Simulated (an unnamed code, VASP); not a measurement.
**Two plane-wave programs on Si3Te**

```
Si Te
1.0
     0.00000    3.68164    3.68164
     3.68164    0.00000    3.68164
     3.68164    3.68164    0.00000
Si Te
3 1
Direct
  0.50000 0.50000 0.50000
  0.25000 0.25000 0.25000
  0.75000 0.75000 0.75000
  0.00000 0.00000 0.00000
```

Change from the starting cell: species swapped into the Na3Hg type (Fm-3m, No. 225).

Alike in both runs: task relaxation of cell and atoms; functional PBE; k mesh 4 × 4 × 4; occupations gaussian, width 0.1 eV; no spin polarisation.

|  | VASP | unnamed code |
| --- | --- | --- |
| version | VASP 6.6.1 | unnamed code |
| potentials or method | VASP PAW PBE potentials, release 64 (Si, Te), cutoff 600 eV | scalar-relativistic, plane waves, PAW |
| valence electrons in the cell | 18 | 28 |

```csv
,VASP,unnamed code,unnamed code less VASP
"gap on the k mesh at the Fermi level, each at its own relaxed structure (eV)",none,none,-
relaxed volume (Å³/atom),17.86,17.91,+0.050
relaxed cell length with the largest relative difference (Å),4.657,4.661,+0.0044
```

A gap of «none» marks a metal or a gap that the smearing closes. VASP's potentials hold 18 valence electrons a cell and the unnamed code's 28, so a difference there can come from the potentials and not from the codes.

The k mesh is coarse, so the values compare programs but aren't converged. Neither program's run includes spin-orbit coupling. Noted on VASP's run: the volume moved by over 15 %; too few bands were computed for a metal, which may touch its energy and stress.

How long it took:

- unnamed code: 6.7 s of wall time on 1 thread of an Arm Neoverse V2, started by `dft run input.yaml --threads 1 --pin off --max-ram 2560MiB --backend cpu --events-out ev --progress --plain --runs-dir out`.

Each run was timed once on a host shared with other jobs, which can slow it. The unnamed code's time covers its whole relaxation, of 6 steps. The unnamed code was a development build.

Refining the calculation:

The output of the VASP run above holds a warning:

```
Your highest band is occupied at some k-points! Unless you are
performing a calculation for an insulator or semiconductor, without
unoccupied bands, you have included TOO FEW BANDS!! Please increase
the parameter NBANDS in file INCAR to ensure that the highest band
is unoccupied at all k-points. It is always recommended to include
a few unoccupied bands to accelerate the convergence of
molecular-dynamics runs (even for insulators or semiconductors),
since the presence of unoccupied bands improves wavefunction
prediction and helps to suppress 'band-crossings'.
```

With 13 bands the highest one wasn't always empty. A run without an empty band can't tell whether further states should be occupied, and if they should, its results are off.

So the calculation was run again with this line in the INCAR, all else as before:

```
NBANDS = 19
```

The warning no longer appears.

|  | first run | second run |
| --- | --- | --- |
| relaxed volume per atom (Å³) | 17.86 | 17.86 |
| relaxed length of the first cell vector (Å) | 4.657 | 4.657 |

Here the values hardly move, which could only be known by checking.

Both runs used VASP 6.6.1, the later one in a build with local bug fixes.
